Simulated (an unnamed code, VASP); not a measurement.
## Gd3S: VASP beside the unnamed code

The input INCAR:

```
PREC = Accurate
ENCUT = 520
EDIFF = 1E-6
ISMEAR = 0
SIGMA = 0.1
LREAL = False
LASPH = True
NELM = 150
ALGO = Normal
ISIF = 2
LWAVE = False
LCHARG = False
ISPIN = 2
MAGMOM = 7 7 7 0
LORBIT = 11
LMAXMIX = 6
GGA = PE
NBANDS = 42
```

The input KPOINTS:

```
Automatic mesh
0
Gamma
  4 4 4
```

File POSCAR:

```
Gd3S
1.0
    4.8275611400      0.0000000000      0.0000000000
    0.0000000000      4.8275611400      0.0000000000
    0.0000000000      0.0000000000      4.8275611400
Gd S
3 1
Direct
    0.0000000000      0.5000000000      0.5000000000
    0.5000000000      0.0000000000      0.5000000000
    0.5000000000      0.5000000000      0.0000000000
    0.5000000000      0.5000000000      0.5000000000
```

Input for the unnamed code:

```yaml
crystal:
  lattice:
    - [4.82756114, 0.0, 0.0]
    - [0.0, 4.82756114, 0.0]
    - [0.0, 0.0, 4.82756114]
  atoms:
    - { symbol: Gd, position: [0.0, 0.5, 0.5], spin: 7.0 }
    - { symbol: Gd, position: [0.5, 0.0, 0.5], spin: 7.0 }
    - { symbol: Gd, position: [0.5, 0.5, 0.0], spin: 7.0 }
    - { symbol: S, position: [0.5, 0.5, 0.5] }
basis:
  ecutwfc: 420
kpoints:
  mp_grid: { grid: [4, 4, 4] }
hamiltonian:
  xc: pbe
scf:
  occupations: { method: gaussian, width: 0.1 }
  lower_state_search: "off"
output:
  forces: true
  stress: true
  eigenvalues: true
  populations: true
magnetization:
  spin_polarized: true
```

Alike in both runs: task single point; functional PBE; k mesh 4 × 4 × 4; occupations gaussian, width 0.1 eV; collinear spin.

|  | VASP | unnamed code |
| --- | --- | --- |
| version | VASP 6.6.1 | unnamed code |
| potentials or method | VASP PAW PBE potentials, release 64 (Gd, S), cutoff 520 eV | scalar-relativistic, plane waves, PAW |
| valence electrons in the cell | 60 | 60 |

|  | VASP | unnamed code | unnamed code less VASP |
| --- | --- | --- | --- |
| gap on the k mesh at the Fermi level (eV) | none | none | - |
| pressure (GPa) | 22.3 | 22.6 | +0.30 |
| net moment per atom (μB) | 5.59 | 5.80 | +0.217 |
| size of the moment on the site where the two differ most (μB) | 6.88 | 6.95 | +0.067 |

The net moments are unlike, so the other rows may belong to different states. Site moments also hang on the region over which each program counts them. A gap of «none» marks a metal or a gap that the smearing closes.

Spin-orbit coupling is off throughout. Noted on VASP's run: too few bands were computed for a metal, which may touch its energy and stress.

Run times:

|  | VASP | unnamed code |
| --- | --- | --- |
| wall time | not given | 24 s |
| run on | 1 core | 1 thread |
| processor | Intel Xeon Platinum 8375C (Ice Lake) | Arm Neoverse N1 |
| launch command | `mpirun -np 1 vasp_std > vasp.out` | `dft run input.yaml --threads 1 --pin off --max-ram 2560MiB --backend cpu --events-out ev --progress --plain --runs-dir out` |

Each time is that of a single run on a shared host, so it is rough. A run may also have computed things that aren't shown. The unnamed code was a development build.

A second look at the settings:

There is a warning in the output of the VASP run above:

```
Your highest band is occupied at some k-points! Unless you are
performing a calculation for an insulator or semiconductor, without
unoccupied bands, you have included TOO FEW BANDS!! Please increase
the parameter NBANDS in file INCAR to ensure that the highest band
is unoccupied at all k-points. It is always recommended to include
a few unoccupied bands to accelerate the convergence of
molecular-dynamics runs (even for insulators or semiconductors),
since the presence of unoccupied bands improves wavefunction
prediction and helps to suppress 'band-crossings'.
```

With 42 bands the highest one wasn't always empty. A run without an empty band can't tell whether further states should be occupied, and if they should, its results are off.

The run was repeated with this line in the INCAR, and nothing else changed:

```
NBANDS = 59
```

The warning no longer appears.

|  | first run | second run |
| --- | --- | --- |
| energy per atom, σ → 0 (eV) | -9.5683 | -9.5983 |
| pressure (GPa) | 22.32 | 22.79 |
| size of the cell's net moment (μB) | 22.34 | 23.24 |

With the change the net moment rises by 0.90 μB and the energy per atom falls by 0.0300 eV. As far as this setting goes, the second run's values are the better ones. The other settings and the input cell are as before, and weren't tested.

Both runs used VASP 6.6.1, the later one in a build with local bug fixes that don't change this comparison.
